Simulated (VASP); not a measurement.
# HfBr (Fm-3m) in VASP: a series of runs

HfBr is run at these levels: PBE; tasks: relaxation of cell and atoms, single point.

All numbers are computed with VASP 6.6.1; they aren't measurements. Logs are shortened: lines on timing, memory, paths and dates and some standing lists are left out, and cuts for length are marked.

## Step 1: The cell of the first run

It takes space group Fm-3m (No. 225, cubic). The conventional cell has a = 5.847 Å, b = 5.847 Å, c = 5.847 Å, α = 90.00°, β = 90.00°, γ = 90.00°. Hf (site symmetry m-3m) has 6 Br at 2.92 Å within 3.9 Å. Br (site symmetry m-3m) has 6 Hf at 2.92 Å within 3.9 Å.

## Step 2: Relaxation of cell and atoms, PBE

The input, INCAR:

```
SYSTEM = HfBr
  PREC = Accurate
  ENCUT = 600
  EDIFF = 1E-6
  ISMEAR = 0
  SIGMA = 0.1
  LREAL = .False.
  LASPH = .True.
  NELM = 80
  ALGO = Normal
  ISIF = 3
  LWAVE = .False.
  LCHARG = .False.
  GGA = PE
  IBRION = 2
  NSW = 90
  EDIFFG = -0.04
```

The input, KPOINTS:

```
regular mesh
0
Gamma
  6 6 6
  0 0 0
```

The input, POSCAR:

```
HfBr
1.0
    0.0000000000      2.9236439196      2.9236439196
    2.9236439196      0.0000000000      2.9236439196
    2.9236439196      2.9236439196      0.0000000000
Hf Br
1 1
Direct
    0.0000000000      0.0000000000      0.0000000000
    0.5000000000      0.5000000000      0.5000000000
```

Potentials or basis: VASP PAW PBE potentials, release 64 (Hf_pv, Br).

Started as:

```sh
cat potpaw_PBE.64/Hf_pv/POTCAR potpaw_PBE.64/Br/POTCAR > POTCAR
mpirun -np 1 vasp_std > vasp.out
```

OUTCAR:

```text
SYSTEM = HfBr
   PREC = Accurate
   ENCUT = 600
   EDIFF = 1E-6
   ISMEAR = 0
   LREAL = .False.
   LASPH = .True.
   NELM = 80
   ISIF = 3
   GGA = PE
   IBRION = 2
   NSW = 90
   EDIFFG = -0.04

 ion  position               nearest neighbor table
   1  0.000  0.000  0.000-   2 2.92   2 2.92   2 2.92   2 2.92   2 2.92   2 2.92
   2  0.500  0.500  0.500-   1 2.92   1 2.92   1 2.92   1 2.92   1 2.92   1 2.92

  LATTYP: Found a face centered cubic cell.
 ALAT       =     5.8472878392

  Lattice vectors:

 A1 = (   0.0000000000,   2.9236439196,   2.9236439196)
 A2 = (   2.9236439196,   0.0000000000,   2.9236439196)
 A3 = (   2.9236439196,   2.9236439196,   0.0000000000)

Analysis of symmetry for initial positions (statically):
=====================================================================
 Subroutine PRICEL returns:
 Original cell was already a primitive cell.

 Routine SETGRP: Setting up the symmetry group for a
 face centered cubic supercell.

 Subroutine GETGRP returns: Found 48 space group operations
 (whereof 48 operations were pure point group operations)
 out of a pool of 48 trial point group operations.

The static configuration has the point symmetry O_h .

Analysis of symmetry for dynamics (positions and initial velocities):
=====================================================================
 Subroutine PRICEL returns:
 Original cell was already a primitive cell.

 Routine SETGRP: Setting up the symmetry group for a
 face centered cubic supercell.

 Subroutine GETGRP returns: Found 48 space group operations
 (whereof 48 operations were pure point group operations)
 out of a pool of 48 trial point group operations.

The dynamic configuration has the point symmetry O_h .

 Subroutine INISYM returns: Found 48 space group operations
 (whereof 48 operations are pure point group operations),
 and found     1 'primitive' translations

----------------------------------------------------------------------------------------

                                     Primitive cell

  volume of cell :      49.9808

  direct lattice vectors                    reciprocal lattice vectors
     0.000000000  2.923643920  2.923643920    -0.171019459  0.171019459  0.171019459
     2.923643920  0.000000000  2.923643920     0.171019459 -0.171019459  0.171019459
     2.923643920  2.923643920  0.000000000     0.171019459  0.171019459 -0.171019459

  length of vectors
     4.134656883  4.134656883  4.134656883     0.296214391  0.296214391  0.296214391

  position of ions in fractional coordinates (direct lattice)
     0.000000000  0.000000000  0.000000000
     0.500000000  0.500000000  0.500000000

  ion indices of the primitive-cell ions
   primitive index   ion index
                 1           1
                 2           2

----------------------------------------------------------------------------------------

 KPOINTS: regular mesh

Automatic generation of k-mesh.
 Grid dimensions read from file:
 generate k-points for:    6    6    6

 Generating k-lattice:

  Cartesian coordinates                     Fractional coordinates (reciprocal lattice)
    -0.028503243  0.028503243  0.028503243     0.166666667  0.000000000  0.000000000
     0.028503243 -0.028503243  0.028503243     0.000000000  0.166666667  0.000000000
     0.028503243  0.028503243 -0.028503243     0.000000000  0.000000000  0.166666667

  Length of vectors
     0.049369065  0.049369065  0.049369065

  Shift w.r.t. Gamma in fractional coordinates (k-lattice)
     0.000000000  0.000000000  0.000000000

 Subroutine IBZKPT returns following result:
 ===========================================

 Found     16 irreducible k-points:

 Following reciprocal coordinates:
            Coordinates               Weight
  0.000000  0.000000  0.000000      1.000000
  0.166667  0.000000  0.000000      8.000000
  0.333333  0.000000  0.000000      8.000000
  0.500000  0.000000  0.000000      4.000000
  0.166667  0.166667  0.000000      6.000000
  0.333333  0.166667  0.000000     24.000000
[... 8 lines left out ...]
 -0.333333  0.333333  0.166667     24.000000
 -0.333333  0.500000  0.166667     12.000000
   k-points           NKPTS =     16   k-points in BZ     NKDIM =     16   number of bands    NBANDS=     12
   number of dos      NEDOS =    301   number of ions     NIONS =      2
   total plane-waves  NPLWV =  46656
   dimension x,y,z NGX =    36 NGY =   36 NGZ =   36
   dimension x,y,z NGXF=    72 NGYF=   72 NGZF=   72
   ions per type =               1   1
   NGX,Y,Z   is equivalent  to a cutoff of  14.47, 14.47, 14.47 a.u.
   NGXF,Y,Z  is equivalent  to a cutoff of  28.95, 28.95, 28.95 a.u.
 SYSTEM =  HfBr
   PREC   = accura    normal or accurate (medium, high low for compatibility)
   ISTART =      0    job   : 0-new  1-cont  2-samecut
   ICHARG =      2    charge: 1-file 2-atom 10-const
   ISPIN  =      1    spin polarized calculation?
   LNONCOLLINEAR =      F non collinear calculations
   LSORBIT =      F    spin-orbit coupling
   LASPH  =      T    aspherical Exc in radial PAW
   ENCUT  =  600.0 eV  44.10 Ry    6.64 a.u.   8.26  8.26  8.26*2*pi/ulx,y,z
   NELM   =     80;   NELMIN=  2; NELMDL= -5     # of ELM steps
   EDIFF  = 0.1E-05   stopping-criterion for ELM
   LREAL  =      F    real-space projection
   EDIFFG = -.4E-01   stopping-criterion for IOM
   NSW    =     90    number of steps for IOM
   IBRION =      2    ionic relax: 0-MD 1-quasi-New 2-CG
   NFREE  =      1    steps in history (QN), initial steepest desc. (CG)
   ISIF   =      3    stress and relaxation
   ISYM   =      2    0-nonsym 1-usesym 2-fastsym
   POTIM  = 0.5000    time-step for ionic-motion
   TEBEG  =    0.0;   TEEND  =   0.0 temperature during run
   PSTRESS=    0.0 pullay stress
   NELECT =      17.0000    total number of electrons
   NUPDOWN=      -1.0000    fix difference up-down
   EMIN   =  10.00;   EMAX   =-10.00  energy-range for DOS
   EFERMI =   0.00;   METHOD = LEGACY
   ISMEAR =     0;   SIGMA  =   0.10  broadening in eV -4-tet -1-fermi 0-gaus
   EFERMI_NEDOS =   21; number of points for ismear=-14 and -15
   IALGO  =     38    algorithm
   IMIX   =      4    mixing-type and parameters
     AMIX     =   0.40;   BMIX     =  1.00
     AMIX_MAG =   1.60;   BMIX_MAG =  1.00
  volume/ion in A,a.u.               =      24.99       168.64
  Fermi-wavevector in a.u.,A,eV,Ry     =   1.142764  2.159511 17.767987  1.305910
  Thomas-Fermi vector in A             =   2.279461
   LORBIT       =      0    0 simple, 1 ext, 2 COOP (PROOUT), +10 PAW based schemes
   GGA     = PE    functional components
   LHFCALC =     F    Hartree Fock is set to
   AEXX    =    0.0000 exact exchange contribution
   IVDW    =     0    specifies the selected vdW correction
   LEPSILON=     F    determine dielectric tensor
   LRPA    =     F    only Hartree local field effects (RPA)
 conjugate gradient relaxation of ions
 non-spin polarized calculation
 Gauss-broadening in eV      SIGMA  =   0.10
  energy-cutoff  :      600.00
  volume of cell :       49.98
 maximum number of plane-waves:      1687
 NGX is ok and might be reduce to    36
   NGX = 17   NGY = 17   NGZ = 17

--------------------------------------- Ionic step        1  -------------------------------------------

 number of electron      17.0000000 magnetization

 Free energy of the ion-electron system (eV)
  ---------------------------------------------------
  ext. energy  EPLUGINS =         0.00000000
  ---------------------------------------------------
  free energy    TOTEN  =       -10.25391881 eV

  energy without entropy =      -10.23595707  energy(sigma->0) =      -10.24493794

 E-fermi :   5.6241     XC(G=0): -10.1693

 val. band max:        5.5817020466   @ k =  -0.3333   0.3333   0.1667
 cond. band min:       5.6930212380   @ k =   0.1667   0.1667   0.0000
 fundamental gap:      0.1113191914
 Fermi energy:         5.6240803909

 k-point     1 :       0.0000    0.0000    0.0000
  band No.  band energies     occupation
      1     -26.6890      2.00000
      2     -26.6890      2.00000
      3     -26.6890      2.00000
      4     -12.8073      2.00000
      5       0.2280      2.00000
      6       0.2280      2.00000
      7       0.2280      2.00000
      8       3.2941      2.00000
      9       4.8189      2.00000
     10       4.8189      2.00000
     11       4.8189      2.00000
     12       5.2991      2.00000

 k-point     2 :       0.1667    0.0000    0.0000
  band No.  band energies     occupation
      1     -26.7033      2.00000
      2     -26.6903      2.00000
      3     -26.6903      2.00000
      4     -12.6906      2.00000
      5      -0.8529      2.00000
      6      -0.1194      2.00000
      7      -0.1194      2.00000
      8       4.3410      2.00000
      9       5.1867      2.00000
     10       5.1868      2.00000
     11       5.2654      2.00000
     12       6.0420      0.00000
[... 266 lines left out ...]
 POSITION                                       TOTAL-FORCE (eV/Angst)
 -----------------------------------------------------------------------------------
      5.54726      2.77363      2.77363        -0.000000     -0.000000      0.000000
      2.77363      2.77363      2.77363         0.000000      0.000000     -0.000000
 -----------------------------------------------------------------------------------
    total drift:                                0.000000      0.000000      0.000000

  FREE ENERGIE OF THE ION-ELECTRON SYSTEM (eV)
  ---------------------------------------------------
  free  energy   TOTEN  =       -10.4346481885 eV

  energy  without entropy=      -10.4309705203  energy(sigma->0) =      -10.43280935

--------------------------------------- Ionic step        3  -------------------------------------------

 number of electron      17.0000001 magnetization

 Free energy of the ion-electron system (eV)
  ---------------------------------------------------
  ext. energy  EPLUGINS =         0.00000000
  ---------------------------------------------------
  free energy    TOTEN  =       -10.43545955 eV

  energy without entropy =      -10.43167158  energy(sigma->0) =      -10.43356556

 E-fermi :   7.1353     XC(G=0): -10.8469

 val. band max:        6.9522194057   @ k =   0.1667   0.1667   0.0000
 cond. band min:       7.2225267947   @ k =   0.3333   0.3333   0.0000
 fundamental gap:      0.2703073889
 Fermi energy:         7.1352876811

 k-point     1 :       0.0000    0.0000    0.0000
  band No.  band energies     occupation
      1     -25.0579      2.00000
      2     -25.0579      2.00000
      3     -25.0579      2.00000
      4     -12.2208      2.00000
      5       1.2888      2.00000
      6       1.2888      2.00000
      7       1.2888      2.00000
      8       5.1751      2.00000
      9       5.8341      2.00000
     10       5.8341      2.00000
     11       5.8341      2.00000
     12       6.4442      2.00000

 k-point     2 :       0.1667    0.0000    0.0000
  band No.  band energies     occupation
      1     -25.0886      2.00000
      2     -25.0604      2.00000
      3     -25.0604      2.00000
      4     -12.0391      2.00000
      5       0.0117      2.00000
      6       0.8044      2.00000
      7       0.8044      2.00000
      8       5.7900      2.00000
      9       6.2879      2.00000
     10       6.2879      2.00000
     11       6.9208      1.99758
     12       7.4156      0.00007
[... 230 lines left out ...]
 POSITION                                       TOTAL-FORCE (eV/Angst)
 -----------------------------------------------------------------------------------
      0.00000      0.00000      0.00000         0.000000      0.000000     -0.000000
      2.78190      2.78190      2.78190         0.000000     -0.000000      0.000000
 -----------------------------------------------------------------------------------
    total drift:                                0.000000      0.000000      0.000000

  FREE ENERGIE OF THE ION-ELECTRON SYSTEM (eV)
  ---------------------------------------------------
  free  energy   TOTEN  =       -10.4354595460 eV

  energy  without entropy=      -10.4316715758  energy(sigma->0) =      -10.43356556

 reached required accuracy - stopping structural energy minimisation
```

Run time: 15 s. Hardware: 1 thread of Intel Xeon 6975P-C (Granite Rapids), shared host; peak memory 0.21 GiB.

What came out:

```yaml
Free_energy: -10.4355 eV
Relaxed_volume: 21.53 Å³/atom
Relaxed_cell: a = 3.934 Å, b = 3.934 Å, c = 3.934 Å, α = 60.00°, β = 60.00°, γ = 60.00°
Space_group_after_relaxing_to_0.05_Å: Fm-3m (No. 225)
Energy_gained_by_relaxing: 90.8 meV/atom
Ionic_steps: 3
Pressure_after_relaxing: 0.0 GPa
```

The path:
| step | energy change (eV) | largest force (eV/Å) | pressure (GPa) | volume (Å³) |
| --- | --- | --- | --- | --- |
| 1 | 0.0000 | 0.0000 | -6.82 | 49.98 |
| 2 | -0.1807 | 0.0000 | 0.72 | 42.68 |
| 3 | -0.1815 | 0.0000 | -0.02 | 43.06 |

Final structure:
```xyz
2
Lattice="0.0000 2.7819 2.7819 2.7819 0.0000 2.7819 2.7819 2.7819 0.0000" Properties=species:S:1:pos:R:3 pbc="T T T"
Hf    0.0000    0.0000    0.0000
Br    2.7819    2.7819    2.7819
```

Caveat: the bands computed are all filled at some k points, so no gap is given; spin-orbit coupling is left out, which moves the levels of the heavy elements.

## Step 3: Single point, PBE

This run uses another cell than the first one, of 21.80 Å³/atom, 0.872 times its volume.

The input, INCAR:

```
  ALGO = Normal
  EDIFF = 1E-6
  ENCUT = 520
  GGA = PE
  ISIF = 2
  ISMEAR = 0
  LASPH = T
  LCHARG = F
  LREAL = F
  LWAVE = F
  NBANDS = 16
  NELM = 80
  PREC = Accurate
  SIGMA = 0.1
```

The input, KPOINTS:

```
k-points
0
Gamma
  18 18 18
```

The input, POSCAR:

```
HfBr
1.0
    0.0000000000      2.7934108164      2.7934108164
    2.7934108164      0.0000000000      2.7934108164
    2.7934108164      2.7934108164      0.0000000000
Hf Br
1 1
Direct
    0.0000000000      0.0000000000      0.0000000000
    0.5000000000      0.5000000000      0.5000000000
```

Potentials or basis: VASP PAW PBE potentials, release 64 (Hf_pv, Br).

Started as:

```sh
cat potpaw_PBE.64/Hf_pv/POTCAR potpaw_PBE.64/Br/POTCAR > POTCAR
mpirun -np 1 vasp_std > vasp.out
```

OUTCAR:

```text
EDIFF = 1E-6
   ENCUT = 520
   GGA = PE
   ISIF = 2
   ISMEAR = 0
   LASPH = T
   LREAL = F
   NELM = 80
   PREC = Accurate

 ion  position               nearest neighbor table
   1  0.000  0.000  0.000-   2 2.79   2 2.79   2 2.79   2 2.79   2 2.79   2 2.79
   2  0.500  0.500  0.500-   1 2.79   1 2.79   1 2.79   1 2.79   1 2.79   1 2.79

  LATTYP: Found a face centered cubic cell.
 ALAT       =     5.5868216328

  Lattice vectors:

 A1 = (   0.0000000000,   2.7934108164,   2.7934108164)
 A2 = (   2.7934108164,   0.0000000000,   2.7934108164)
 A3 = (   2.7934108164,   2.7934108164,   0.0000000000)

Analysis of symmetry for initial positions (statically):
=====================================================================
 Subroutine PRICEL returns:
 Original cell was already a primitive cell.

 Routine SETGRP: Setting up the symmetry group for a
 face centered cubic supercell.

 Subroutine GETGRP returns: Found 48 space group operations
 (whereof 48 operations were pure point group operations)
 out of a pool of 48 trial point group operations.

The static configuration has the point symmetry O_h .

Analysis of symmetry for dynamics (positions and initial velocities):
[... 160 lines left out ...]
 E-fermi :   7.0486     XC(G=0): -10.7858

 val. band max:        7.0297389508   @ k =   0.2778   0.1667   0.0000
 cond. band min:       7.0535823178   @ k =  -0.2778   0.5000   0.2222
 fundamental gap:      0.0238433670
 Fermi energy:         7.0486402536

 k-point     1 :       0.0000    0.0000    0.0000
  band No.  band energies     occupation
      1     -25.1481      2.00000
      2     -25.1481      2.00000
      3     -25.1481      2.00000
      4     -12.2739      2.00000
      5       1.1918      2.00000
      6       1.1918      2.00000
[... 433 lines left out ...]
      3     -25.1510      2.00000
      4     -11.9269      2.00000
      5      -0.8893      2.00000
      6       0.3100      2.00000
[... 8 lines left out ...]
     15      14.7643      0.00000
     16      15.3163      0.00000

 [... further k-points ...]

------------------------ aborting loop because EDIFF is reached ----------------------------------------

  FORCE on cell =-STRESS in cart. coord.  units (eV):
  Direction    XX          YY          ZZ          XY          YZ          ZX
  --------------------------------------------------------------------------------------
  -------------------------------------------------------------------------------------
  Total       -0.1659557     -0.1659557     -0.1659557      0.0000000      0.0000000      0.0000000
  in kB       -6.0991372     -6.0991372     -6.0991372      0.0000000      0.0000000      0.0000000
  external PRESSURE =      -6.0991372 kB  Pullay stress =       0.0000000 kB

 VOLUME and BASIS-vectors are now :
 -----------------------------------------------------------------------------
  energy-cutoff  :      520.00
  volume of cell :       43.59
      direct lattice vectors                 reciprocal lattice vectors
     0.000000000  2.793410816  2.793410816    -0.178992648  0.178992648  0.178992648
     2.793410816  0.000000000  2.793410816     0.178992648 -0.178992648  0.178992648
     2.793410816  2.793410816  0.000000000     0.178992648  0.178992648 -0.178992648

 POSITION                                       TOTAL-FORCE (eV/Angst)
 -----------------------------------------------------------------------------------
      0.00000      0.00000      0.00000        -0.000000      0.000000      0.000000
      2.79341      2.79341      2.79341         0.000000     -0.000000     -0.000000
 -----------------------------------------------------------------------------------
    total drift:                               -0.000000      0.000000      0.000000

  FREE ENERGIE OF THE ION-ELECTRON SYSTEM (eV)
  ---------------------------------------------------
  free  energy   TOTEN  =       -10.4129018682 eV

  energy  without entropy=      -10.4012488069  energy(sigma->0) =      -10.40707534
```

OSZICAR:

```text
N       E                     dE             d eps       ncg     rms          rms(c)
DAV:   1     0.651218754762E+02    0.65122E+02   -0.81517E+03  6248   0.935E+02
DAV:   2    -0.753992540878E+01   -0.72662E+02   -0.68503E+02  8824   0.210E+02
DAV:   3    -0.106858469564E+02   -0.31459E+01   -0.31311E+01  7368   0.345E+01
DAV:   4    -0.107057413494E+02   -0.19894E-01   -0.19891E-01  7912   0.345E+00
DAV:   5    -0.107059235370E+02   -0.18219E-03   -0.18219E-03  7264   0.301E-01    0.295E+01
DAV:   6    -0.104462063293E+02    0.25972E+00   -0.36373E-01  6808   0.345E+00    0.170E+01
DAV:   7    -0.104164228684E+02    0.29783E-01   -0.16506E-01  7528   0.234E+00    0.267E+00
DAV:   8    -0.104131645983E+02    0.32583E-02   -0.11580E-02  6808   0.679E-01    0.227E-01
DAV:   9    -0.104128946381E+02    0.26996E-03   -0.13122E-03  7640   0.249E-01    0.688E-02
DAV:  10    -0.104129009962E+02   -0.63580E-05   -0.58658E-05  7208   0.461E-02    0.169E-02
DAV:  11    -0.104129018682E+02   -0.87201E-06   -0.27788E-06  7872   0.108E-02
   1 F= -.10412902E+02 E0= -.10407075E+02  d E =-.116531E-01
```

stdout:

```text
POSCAR found type information on POSCAR HfBr
 POSCAR found :  2 types and       2 ions
 scaLAPACK will be used
 LDA part: xc-table for (Slater+PW92), standard interpolation
 POSCAR, INCAR and KPOINTS ok, starting setup
 FFT: planning ... GRIDC
 FFT: planning ... GRID_SOFT
 FFT: planning ... GRID
 WAVECAR not read
 entering main loop
```

Run time: 47 s. Hardware: 1 thread of Intel Xeon 6975P-C (Granite Rapids), shared host; peak memory 0.28 GiB.

What came out:

```yaml
Free_energy: -10.4129 eV
Pressure: -0.6 GPa
```

Levels at points of the mesh, in eV from the Fermi level:
```tsv
k point	band 6	band 7	band 8	band 9	band 10	band 11
(0.00, 0.00, 0.00)	-5.86	-5.86	-2.04	-1.28	-1.28	-1.28
(0.50, 0.00, 0.00)	-7.29	-7.29	0.47	0.94	1.14	1.14
(0.50, 0.50, 0.00)	-6.66	-6.66	-3.16	-0.38	0.39	1.85
```

Caveat: spin-orbit coupling is left out, which moves the levels of the heavy elements; an odd number of electrons without spin polarisation forces a metal; a magnetic or distorted state may lie lower.

Refining the calculation:

The output of one of the VASP runs behind these results (HfBr, PBE, 6×6×6 mesh) holds a warning:

```
Your highest band is occupied at some k-points! Unless you are
performing a calculation for an insulator or semiconductor, without
unoccupied bands, you have included TOO FEW BANDS!! Please increase
the parameter NBANDS in file INCAR to ensure that the highest band
is unoccupied at all k-points. It is always recommended to include
a few unoccupied bands to accelerate the convergence of
molecular-dynamics runs (even for insulators or semiconductors),
since the presence of unoccupied bands improves wavefunction
prediction and helps to suppress 'band-crossings'.
```

With 12 bands the highest one wasn't always empty. A run without an empty band can't tell whether further states should be occupied, and if they should, its results are off.

The run was repeated with this line in the INCAR, all else as before:

```
NBANDS = 18
```

The warning no longer appears.

|  | first run | second run |
| --- | --- | --- |
| energy per atom, σ → 0 (eV) | -5.2168 | -5.2202 |
| relaxed volume per atom (Å³) | 21.53 | 21.50 |
| relaxed length of the first cell vector (Å) | 3.934 | 3.932 |

With the change the energy per atom falls by 0.0034 eV. As far as this setting goes, the second run's values are the better ones. But the second run ends far from its input cell, whose plane waves it kept, so it should be relaxed again from there. The other settings and the input cell are as before, and weren't tested.

Both runs used VASP 6.6.1, the later one in a build with local bug fixes that don't change this comparison. The second took 26 s on one core of an Intel Xeon 6975P-C, on a shared host.
